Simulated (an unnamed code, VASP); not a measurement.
# Cross-check of Al (Aluminum) between VASP and the unnamed code, part 2 of 2

One calculation is typed for both programs; each brings its own data sets. How far apart do they land? The cell is taken from a series of runs on this material, whose earlier steps may have relaxed, scaled, displaced or heated it; both programs get it as it stands.

VASP 6.6.1 and the unnamed code.

So far: Starting point; VASP: elastic constants, PBEsol.

**3. The unnamed code: elastic constants, PBEsol**

Level of this step: the unnamed code beside VASP: Kohn-Sham DFT, plane waves, PBEsol (unnamed code).

The unnamed code runs on its default PAW (the set named soft_2) files.

The same cell, functional, mesh and smearing now go to the unnamed code, which takes its cutoff from its data sets.

The input, input.yaml:

```yaml
crystal:
  lattice:
    - [0.0, 2.024805, 2.024805]
    - [2.024805, 0.0, 2.024805]
    - [2.024805, 2.024805, 0.0]
  atoms:
    - { symbol: Al, position: [0.0, 0.0, 0.0] }
kpoints:
  mp_grid: { grid: [22, 22, 22] }
hamiltonian:
  xc: pbesol
scf:
  occupations: { method: fermi_dirac, width: 0.15 }
output:
  forces: true
  stress: true
  eigenvalues: true
elastic:
  mode: relaxed_ion
  amplitude: 0.01
```

The run is started by

```console
> dft run input.yaml --threads 4 --pin off --max-ram 14336MiB --backend cpu --events-out ev --progress --plain --runs-dir out
```

Numbers of over 12 decimals in the logs are rounded to 6 here.

What it wrote:

```text
Engine: dft, aarch64-unknown-linux-gnu
Pseudopotentials: kind: paw
Pseudopotential: Al, paw, valence charge 3, recommended cutoff 420 eV (normal), Al.paw
Functional definition: PBEsol
  exchange = pbesol_x
  correlation = pbesol_c
Crystal: 1 atoms, lattice volume = 16.603 Å³
Basis set: ecut = 420 eV, 331 PW (Γ), exchange–correlation on 40×40×40 points (8 copies of the dense FFT grid, shifted against one another)
Bands: 6, of which v1, the nominal top of the filled ones, is band 2 counted from 1 (1 counted from 0)
Symmetry: 48 space group operations
Space group: Fm-3m (ITA 225), of the structure as read, at distance tolerance 2.6e-5 Å
k-points: 328 of 10648
Non-local potential: Al, projectors of the file, l = 0: 2, l = 1: 2, l = 2: 1
PAW form: soft (Blöchl's): semilocal exchange-correlation on the pseudo side does not see the compensation charge
PAW frozen core: Al, regenerated for the run's functional, and the local potential with it (the file was generated under x = pbe(κ = 0.804, μ = 0.219515), c = pbe(β = 0.066725))
PAW one-centre angular grid: Al, 110 points (default); XC on 64 Gauss nodes
Initial density: superposition of atomic densities (neutral atoms: chi_scale 0, normalization atom), corrected by the library's trained network
Initial wavefunctions: pseudopotential atomic-orbital guess
Functional: x = pbesol(κ = 0.804, μ = 0.123457), c = pbesol(β = 0.046)
SCF iter   1: F=—  HF=-524.561271 eV  |F-HF|=—  |Δ(HF+E_count)|=         —  Δρ=6.65e-4  dr2=2.96e-5  ethr=1.77e-3  ⟨swp⟩=4.7  Hψ=16534  notcnv=0
preconditioner: auto → none  [metal: Δε(μ)=0.047 eV  Ē_g=13.121 eV  σ=0.150 eV  W_gap=0.08  n_scr=0 (ndim 8)  ℏωp=15.8 eV  f_vac=0.000  D(μ)=0.39/eV (n_scr^D=0)]
SCF iter   2: F=—  HF=-524.561296 eV  |F-HF|=—  |Δ(HF+E_count)|=   2.50e-5  Δρ=3.40e-4  dr2=7.84e-6  ethr=9.86e-7  ⟨swp⟩=2.0  Hψ=4988  notcnv=0
SCF iter   3: F=—  HF=-524.561301 eV  |F-HF|=—  |Δ(HF+E_count)|=   5.53e-6  Δρ=1.97e-5  dr2=7.25e-8  ethr=2.61e-7  ⟨swp⟩=1.0  Hψ=1910  notcnv=0
SCF iter   4: F=—  HF=-524.561301 eV  |F-HF|=—  |Δ(HF+E_count)|=   1.17e-8  Δρ=7.75e-6  dr2=1.09e-8  ethr=2.42e-9  ⟨swp⟩=1.1  Hψ=1947  notcnv=0
SCF iter   5: F=—  HF=-524.561301 eV  |F-HF|=—  |Δ(HF+E_count)|=   3.48e-9  Δρ=3.73e-7  dr2=2.14e-11  ethr=3.64e-10  ⟨swp⟩=1.0  Hψ=1910  notcnv=0
SCF iter   6: F=—  HF=-524.561301 eV  |F-HF|=—  |Δ(HF+E_count)|=  6.71e-12  Δρ=1.51e-7  dr2=4.01e-12  ethr=7.12e-13 (applied; sched 1.00e-12)  ⟨swp⟩=2.0  Hψ=2351  notcnv=0
SCF iter   7: F=-524.561301 eV  HF=-524.561301 eV  |F-HF|=1.14e-13  |Δ(HF+E_count)|=  1.71e-12  Δρ=1.49e-8  dr2=3.54e-14  ethr=1.00e-12  ⟨swp⟩=3.5  Hψ=6566  notcnv=0
SCF 1 converged in 7 iterations: F = -524.561301 eV  dr2 = 3.54e-14
  greatest PAW one-centre occupation: 0.449 electrons in one spin orbital (limit 2), on the Al atom at site 0 (counted from 0), in its partial waves of l = 0
Crystal: 1 atoms, lattice volume = 16.271 Å³
Symmetry: 16 space group operations
k-points: 834 of 10648
Initial density: handed on by an earlier stage of this run
Initial wavefunctions: those handed on with the density
iter 1 solved again at ethr=1.57e-6 eV; its pass at ethr=3.10e-3 eV (dr2=4.70e-5 eV) is discarded
SCF iter   1: F=—  HF=-524.562841 eV  |F-HF|=—  |Δ(HF+E_count)|=         —  Δρ=5.84e-4  dr2=5.04e-5  ethr=1.57e-6  ⟨swp⟩=2.0  Hψ=50132  notcnv=0  defer=12
preconditioner: auto → none  [metal: Δε(μ)=0.008 eV  Ē_g=13.300 eV  σ=0.150 eV  W_gap=0.01  n_scr=0 (ndim 8)  ℏωp=15.9 eV  f_vac=0.000  D(μ)=0.39/eV (n_scr^D=0)]
SCF iter   2: F=—  HF=-524.562814 eV  |F-HF|=—  |Δ(HF+E_count)|=   2.75e-5  Δρ=2.82e-4  dr2=1.16e-5  ethr=1.57e-6  ⟨swp⟩=1.0  Hψ=4871  notcnv=0  defer=12
[...]
SCF 2 converged in 5 iterations: F = -524.562801 eV  dr2 = 7.97e-14
Crystal: 1 atoms, lattice volume = 16.935 Å³
[...]
preconditioner: auto → none  [metal: Δε(μ)=0.010 eV  Ē_g=12.948 eV  σ=0.150 eV  W_gap=0.02  n_scr=0 (ndim 8)  ℏωp=15.6 eV  f_vac=0.000  D(μ)=0.40/eV (n_scr^D=0)]
[...]
preconditioner: auto → none  [metal: Δε(μ)=0.011 eV  Ē_g=13.034 eV  σ=0.150 eV  W_gap=0.02  n_scr=0 (ndim 8)  ℏωp=15.7 eV  f_vac=0.000  D(μ)=0.39/eV (n_scr^D=0)]
[...]
SCF 4 converged in 3 iterations: F = -524.558742 eV  dr2 = 4.14e-15
Crystal: 1 atoms, lattice volume = 16.437 Å³
[...]
preconditioner: auto → none  [metal: Δε(μ)=0.006 eV  Ē_g=13.210 eV  σ=0.150 eV  W_gap=0.01  n_scr=0 (ndim 8)  ℏωp=15.9 eV  f_vac=0.000  D(μ)=0.39/eV (n_scr^D=0)]
[...]
SCF 5 converged in 3 iterations: F = -524.562674 eV  dr2 = 1.12e-14
Crystal: 1 atoms, lattice volume = 16.601 Å³
Symmetry: 8 space group operations
k-points: 1530 of 10648
[...]
preconditioner: auto → none  [metal: Δε(μ)=0.003 eV  Ē_g=13.124 eV  σ=0.150 eV  W_gap=0.01  n_scr=0 (ndim 8)  ℏωp=15.8 eV  f_vac=0.000  D(μ)=0.39/eV (n_scr^D=0)]
[...]
SCF 6 converged in 6 iterations: F = -524.560564 eV  dr2 = 7.66e-14
[...]
preconditioner: auto → none  [metal: Δε(μ)=0.005 eV  Ē_g=13.124 eV  σ=0.150 eV  W_gap=0.01  n_scr=0 (ndim 8)  ℏωp=15.8 eV  f_vac=0.000  D(μ)=0.39/eV (n_scr^D=0)]
SCF iter   2: F=—  HF=-524.560564 eV  |F-HF|=—  |Δ(HF+E_count)|=   1.43e-5  Δρ=1.45e-5  dr2=2.69e-8  ethr=4.03e-9  ⟨swp⟩=1.0  Hψ=8962  notcnv=0  defer=47
SCF iter   3: F=—  HF=-524.560564 eV  |F-HF|=—  |Δ(HF+E_count)|=   1.92e-8  Δρ=3.63e-7  dr2=1.27e-11  ethr=8.96e-10  ⟨swp⟩=1.0  Hψ=8964  notcnv=0  defer=47
SCF iter   4: F=—  HF=-524.560564 eV  |F-HF|=—  |Δ(HF+E_count)|=  3.07e-12  Δρ=5.79e-8  dr2=3.31e-13  ethr=4.23e-13 (applied; sched 1.00e-12)  ⟨swp⟩=2.0  Hψ=11381  notcnv=0  defer=56
SCF iter   5: F=-524.560564 eV  HF=-524.560564 eV  |F-HF|=1.14e-13  |Δ(HF+E_count)|=  4.55e-13  Δρ=4.05e-9  dr2=1.57e-15  ethr=1.00e-12  ⟨swp⟩=3.0  Hψ=18533  notcnv=0
SCF 7 converged in 5 iterations: F = -524.560564 eV  dr2 = 1.57e-15
Crystal: 1 atoms, lattice volume = 16.602 Å³
SCF iter   1: F=—  HF=-524.561114 eV  |F-HF|=—  |Δ(HF+E_count)|=         —  Δρ=1.24e-6  dr2=1.66e-11  ethr=1.00e-12  ⟨swp⟩=7.2  Hψ=81287  notcnv=0  defer=56
preconditioner: auto → none  [metal: Δε(μ)=0.004 eV  Ē_g=13.119 eV  σ=0.150 eV  W_gap=0.01  n_scr=0 (ndim 8)  ℏωp=15.8 eV  f_vac=0.000  D(μ)=0.39/eV (n_scr^D=0)]
SCF iter   2: F=—  HF=-524.561114 eV  |F-HF|=—  |Δ(HF+E_count)|=  2.20e-10  Δρ=6.17e-7  dr2=3.71e-12  ethr=5.53e-13 (applied; sched 1.00e-12)  ⟨swp⟩=1.0  Hψ=21430  notcnv=0  defer=59
SCF iter   3: F=-524.561114 eV  HF=-524.561114 eV  |F-HF|=2.27e-13  |Δ(HF+E_count)|=  7.31e-11  Δρ=1.53e-8  dr2=2.85e-15  ethr=1.00e-12  ⟨swp⟩=3.0  Hψ=27337  notcnv=0
SCF 8 converged in 3 iterations: F = -524.561114 eV  dr2 = 2.85e-15
SCF iter   1: F=—  HF=-524.561114 eV  |F-HF|=—  |Δ(HF+E_count)|=         —  Δρ=1.24e-6  dr2=1.66e-11  ethr=1.00e-12  ⟨swp⟩=7.7  Hψ=83191  notcnv=0  defer=64
SCF iter   2: F=—  HF=-524.561114 eV  |F-HF|=—  |Δ(HF+E_count)|=  2.22e-10  Δρ=6.17e-7  dr2=3.73e-12  ethr=5.54e-13 (applied; sched 1.00e-12)  ⟨swp⟩=1.0  Hψ=21444  notcnv=0  defer=64
SCF iter   3: F=-524.561114 eV  HF=-524.561114 eV  |F-HF|=1.14e-13  |Δ(HF+E_count)|=  7.31e-11  Δρ=1.50e-8  dr2=2.91e-15  ethr=1.00e-12  ⟨swp⟩=3.0  Hψ=27307  notcnv=0
SCF 9 converged in 3 iterations: F = -524.561114 eV  dr2 = 2.91e-15
SCF converged after 7 iterations
Free energy (F): -524.561301 eV
Harris-Foulkes:  -524.561301 eV  (|F-HF|=1.14e-13)
Internal energy: -524.532114 eV  (E = F + TS)
E sigma→0 (E₀):  -524.546708 eV
Entropy (-TS):   -0.029187 eV (-29.187 meV/atom)
Fermi energy:    7.808447 eV
--- Per-component energies (eV) ---
  E_band       = 10.265985
  E_kinetic    = 22.738636
  E_local      = 9.666837  (includes V_loc(G=0)·N_el)
  E_nonlocal   = 10.347578
  E_hartree    = 0.101837
  E_xc         = -39.350895
  E_vxc        = -29.091722  (∫ρ·V_xc dr)
  E_paw        = -454.692192  (= ΣΔE_a)
  E_vpaw       = -3.599014  (= ΣTr[D̂ρ^β])
  E_aug_tail   = -0.000003  (compensation charges beyond the density's cutoff)
  E_ewald      = -73.363052
  E_core_change = 0.019139  (= ΣΔE_core)
  E_smearing   = -0.029187  (= −TS)
  E_closure    = 0.000000  (closes the sum)
  Σ components = -524.561301   (vs F -524.561301, Δ=0.00e0)
--- Forces (eV/Å), atoms counted from 1 ---
  atom   1  Al     0.00000000     0.00000000     0.00000000
  max |Σ_I F_I| component: 8.22e-33 eV/Å
--- Stress (GPa, compression-positive) ---
       -1.910535      -0.000000      -0.000000
        0.000000      -1.910535       0.000000
       -0.000000       0.000000      -1.910535
  P = ⅓ Tr σ = -1.9105 GPa (-19.105 kbar)
--- Band table (eV; the first three rows and the last of 328) ---
  k-point 0: bands = ["-3.2593", "20.2996", "20.2996", "20.2996", "21.8141", "21.8141"]
  k-point 1: bands = ["-3.2034", "19.1949", "20.0841", "20.0841", "22.1155", "22.1155"]
  k-point 2: bands = ["-3.0358", "17.4386", "19.6812", "19.6812", "22.4936", "22.7647"]
  k-point 327: bands = ["6.6265", "7.3787", "7.8567", "9.0507", "22.4157", "23.6535"]
--- Elastic constants: 2 strain directions × 4 members + reference (group order 48) ---
  dense FFT box of the reference and of every strained cell: 20×20×20
  strains applied: 11, 23; error gains: componentwise 1.00 (the most a stress slope's error grows in a printed constant), spectral 1.73 (1 for all six strains in a standard setting)
  C = ∂σ_k/∂η_j (tension-positive GPa; Voigt order 11 22 33 23 13 12):
       114.322     52.679     52.679     -0.000      0.000      0.000
        52.679    114.322     52.679     -0.000      0.000      0.000
        52.679     52.679    114.322     -0.000      0.000     -0.000
         0.000     -0.000     -0.000     36.683      0.000     -0.000
         0.000     -0.000     -0.000     -0.000     36.683      0.000
         0.000     -0.000     -0.000     -0.000     -0.000     36.683
  reference stress σ⁰ (GPa):      1.911      1.911      1.911     -0.000      0.000      0.000
  C* (energy form; C + prestress term) asymmetry max|C*_kj − C*_jk| = 5.684e-14 GPa — a small one proves nothing (zero by symmetry where the batch's group is 432, −43m or m−3m); a large one is finite-difference/SCF noise where every solve meets its electron count
  moduli (Voigt/Reuss/Hill, GPa): K = 73.23/73.23/73.23   G = 34.34/34.09/34.21   E = 88.81   ν = 0.298
  mechanically stable: yes (min eigenvalue of sym C = 36.68 GPa)
  strain η (Voigt 11):  stress-route row diagonal C_11 = 114.32 GPa, energy-path curvature d²(F+E_count+ΔE)/dδ²/Ω₀ = 114.50 GPa
    cells at ±δ against ±2δ: C11 113.77 and 112.12 GPa, apart by 1.44 % of the column's largest entry
         δ    σ_11 (GPa)             F (eV)   n_scf  n_hpsi   n_pw
    -2.000e-2      -0.4952        -524.5628010       5   87703    331   relax 0 steps, max|allowed force component| 0.00e0 eV/Å
    -1.000e-2       0.7342        -524.5626745       3   81658    332   relax 0 steps, max|allowed force component| 0.00e0 eV/Å
     1.000e-2       3.0096        -524.5587425       3   81421    342   relax 0 steps, max|allowed force component| 0.00e0 eV/Å
     2.000e-2       3.9896        -524.5551045       5   85952    342   relax 0 steps, max|allowed force component| 0.00e0 eV/Å
  strain η (Voigt 23):  stress-route row diagonal C_44 = 36.68 GPa, energy-path curvature d²(F+E_count+ΔE)/dδ²/Ω₀ = 35.74 GPa
    cells at ±δ against ±2δ: C44 36.57 and 36.22 GPa, apart by 0.94 % of the column's largest entry
         δ    σ_23 (GPa)             F (eV)   n_scf  n_hpsi   n_pw
    -2.000e-2      -0.7245        -524.5605637       6  174695    335   relax 0 steps, max|allowed force component| 0.00e0 eV/Å
    -1.000e-2      -0.3657        -524.5611142       3  150304    335   relax 0 steps, max|allowed force component| 0.00e0 eV/Å
     1.000e-2       0.3657        -524.5611142       3  148412    335   relax 0 steps, max|allowed force component| 0.00e0 eV/Å
     2.000e-2       0.7245        -524.5605637       5  153216    335   relax 0 steps, max|allowed force component| 0.00e0 eV/Å
```

Wall time 24 s (4 threads of Arm Neoverse N1, shared host); peak memory 0.49 GiB.

In the SCF lines HF is the Harris–Foulkes energy and dr2 the Hartree energy of the density residual, in eV; the loop may stop once dr2 is under the threshold and the program's other checks hold. Hψ counts applications of the Hamiltonian.

**4. Side by side**

Known differences besides the potentials themselves: the cutoff is 420 eV in the unnamed code and 500 eV in VASP; the unnamed code makes its cores anew for this functional, VASP keeps those of its PBE data sets; VASP takes each elastic constant from one size of strain, the unnamed code from those that its log lists. Total energies have different zeros and are not compared.

Compared:

| quantity | unnamed code | VASP | difference |
| --- | --- | --- | --- |
| C11 (GPa) | 114.3 | 115.3 | -0.86 % |
| C22 (GPa) | 114.3 | 115.3 | -0.86 % |
| C33 (GPa) | 114.3 | 115.3 | -0.86 % |
| C12 (GPa) | 52.7 | 55.5 | -5.10 % |
| C13 (GPa) | 52.7 | 55.5 | -5.10 % |
| C23 (GPa) | 52.7 | 55.5 | -5.10 % |
| C44 (GPa) | 36.7 | 36.7 | -0.13 % |
| C55 (GPa) | 36.7 | 36.7 | -0.13 % |
| C66 (GPa) | 36.7 | 36.7 | -0.13 % |

**5. Results**

```
difference in C12 (elastic constants, PBEsol) : -5.1 %
```

The difference in C12 is -5.1 % (elastic constants, PBEsol), at about the 5 % picked in this series as the mark of a large difference. How closely two codes agree says nothing of how well the functional describes the real material.

**Going back: elastic constants of a cell under stress**

The input and log of the run discussed here aren't shown above.

The cell of VASP's elastic run of Al at PBEsol isn't at equilibrium: it stands at a pressure of -1.9 GPa. IBRION = 6 differentiates the stress times the volume, which gives the slope of stress against strain only at zero stress. Otherwise the constants that change the volume, C11 to C33, come out too low in a compressed cell and too high in a stretched one, each by about the size of the stress along its axis, and VASP doesn't warn of it.

The slopes can be measured directly. The cell is stretched and compressed by 1 % along x, y and z, the atoms are relaxed in each of the six cells, and the stresses are differenced. Six more cells at 0.5 % test the step. Changes to INCAR:

```diff
-ISIF = 3
+ISIF = 2
-IBRION = 6
+IBRION = 2
-NFREE = 2
-POTIM = 0.015
-NSW = 1
+NSW = 40
+KPAR = 2
+EDIFFG = -0.002
```

KPAR shares the k points among the ranks. The first run was on 1 MPI rank of Intel Xeon Platinum 8488C (Sapphire Rapids), shared host. The new runs used another build of VASP 6.6.1, on 2 MPI ranks of AMD EPYC (Zen 3) in a virtual machine, shared host. In GPa, with Cij and Cji averaged:

| constant | first run | from ±1 % | from ±0.5 % | unnamed code |
| --- | --- | --- | --- | --- |
| C11 | 115.3 | 114.3 | 114.9 | 114.3 |
| C12 | 55.5 | 53.2 | 52.9 | 52.7 |
| mean of the nine (Voigt bulk modulus) | 75.4 | 73.6 | 73.6 | 73.2 |

Halving the strain moves no constant by more than 0.7 GPa. On average the direct constants lie 1.9 GPa below the first ones, close to the 1.9 GPa expected from the pressure. The unnamed code's mean less VASP's goes from -2.2 to -0.4 GPa. The shear constants weren't repeated. Relaxing the cell to zero stress before an elastic run avoids the question.

[Lines on the potential files, build, host, timing and source positions are cut from VASP's logs without a mark.]

[Logs are printed without paths, hosts, clocks, repeated set-up lines and the standing remarks that a program may print on its own settings, such as how far it seeks lower states.]

[Hosts, paths, dates, database ids (printed as entryN), source tags and the programs' standing remarks are cut or masked in the printed files.]

[VASP runs that did not converge can be left out without a line of their own.]
